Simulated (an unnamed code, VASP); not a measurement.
**Te: VASP beside the unnamed code**

INCAR

```
PREC = Accurate ; ENCUT = 600
EDIFF = 1E-6 ; ISMEAR = -1
SIGMA = 0.1 ; LREAL = False
LASPH = True ; NELM = 60
ALGO = Normal ; ISIF = 3
LWAVE = False ; LCHARG = False
GGA = PE ; IBRION = 2
NSW = 80 ; EDIFFG = -0.01
```

KPOINTS

```
regular mesh
0
Gamma
  4 4 4
```

The input POSCAR:

```
Te
1.0
    6.1330711348      0.0000000000      0.0000000000
    0.0000000000      6.1330711348      0.0000000000
    0.0000000000      0.0000000000      6.1330711348
Te
8
Direct
    0.0000000000      0.0000000000      0.0000000000
    0.5000000000      0.5000000000      0.5000000000
    0.2500000000      0.0000000000      0.5000000000
    0.7500000000      0.0000000000      0.5000000000
    0.5000000000      0.2500000000      0.0000000000
    0.5000000000      0.7500000000      0.0000000000
    0.0000000000      0.5000000000      0.2500000000
    0.0000000000      0.5000000000      0.7500000000
```

Input for the unnamed code:

```yaml
crystal:
  lattice:
    - [6.1330711348, 0.0, 0.0]
    - [0.0, 6.1330711348, 0.0]
    - [0.0, 0.0, 6.1330711348]
  atoms:
    - { symbol: Te, position: [0.0, 0.0, 0.0] }
    - { symbol: Te, position: [0.5, 0.5, 0.5] }
    - { symbol: Te, position: [0.25, 0.0, 0.5] }
    - { symbol: Te, position: [0.75, 0.0, 0.5] }
    - { symbol: Te, position: [0.5, 0.25, 0.0] }
    - { symbol: Te, position: [0.5, 0.75, 0.0] }
    - { symbol: Te, position: [0.0, 0.5, 0.25] }
    - { symbol: Te, position: [0.0, 0.5, 0.75] }
hamiltonian:
  xc: pbe
  pseudopotentials:
    kind: paw
    paw:
      Te: "pseudopotentials/Te.paw"
basis:
  ecutwfc: 420
  fft_grid_basis: typed
kpoints:
  mp_grid: { grid: [4, 4, 4], shift: [0, 0, 0] }
magnetization:
  spin_polarized: false
scf:
  occupations: { method: fermi_dirac, width: 0.1 }
relax:
  max_steps: 60
  f_tol: 0.01
  cell: {}
```

Alike in both runs: task relaxation of cell and atoms; functional PBE; k mesh 4 × 4 × 4; occupations fermi-dirac, width 0.1 eV; no spin polarisation.

|  | VASP | unnamed code |
| --- | --- | --- |
| version | VASP 6.6.1 | unnamed code |
| potentials or method | VASP PAW PBE potentials, release 64 (Te), cutoff 600 eV | plane waves (420 eV) with PAW, scalar-relativistic |
| valence electrons in the cell | 48 | 128 |

VASP gave:

```
relaxed volume (Å³/atom)                                     : 29.19
relaxed cell length with the largest relative difference (Å) : 6.158
```

What did the unnamed code give for the same quantities?

Relaxed volume (Å³/atom): 29.21; relaxed cell length with the largest relative difference (Å): 6.160.

VASP's potentials hold 48 valence electrons a cell and the unnamed code's 128, so a difference there can come from the potentials and not from the codes.

Neither program's run includes spin-orbit coupling. Noted on VASP's run: too few bands were computed for a metal, which may touch its energy and stress.

Refining the calculation:

There is a warning in the output of the VASP run above:

```
Your highest band is occupied at some k-points! Unless you are
performing a calculation for an insulator or semiconductor, without
unoccupied bands, you have included TOO FEW BANDS!! Please increase
the parameter NBANDS in file INCAR to ensure that the highest band
is unoccupied at all k-points. It is always recommended to include
a few unoccupied bands to accelerate the convergence of
molecular-dynamics runs (even for insulators or semiconductors),
since the presence of unoccupied bands improves wavefunction
prediction and helps to suppress 'band-crossings'.
```

With 29 bands the highest one wasn't always empty. A run without an empty band can't tell whether further states should be occupied, and if they should, its results are off.

The run was repeated with this line in the INCAR, all else as before:

```
NBANDS = 41
```

The warning no longer appears.

|  | first run | second run |
| --- | --- | --- |
| energy per atom, σ → 0 (eV) | -2.6676 | -2.6715 |
| relaxed volume per atom (Å³) | 29.19 | 29.16 |
| relaxed length of the first cell vector (Å) | 6.158 | 6.156 |

With the change the energy per atom falls by 0.0039 eV. As far as this setting goes, the second run's values are the better ones. The other settings and the input cell are as before, and weren't tested.

Both runs used VASP 6.6.1, the later one in a build with local bug fixes that don't change this comparison.
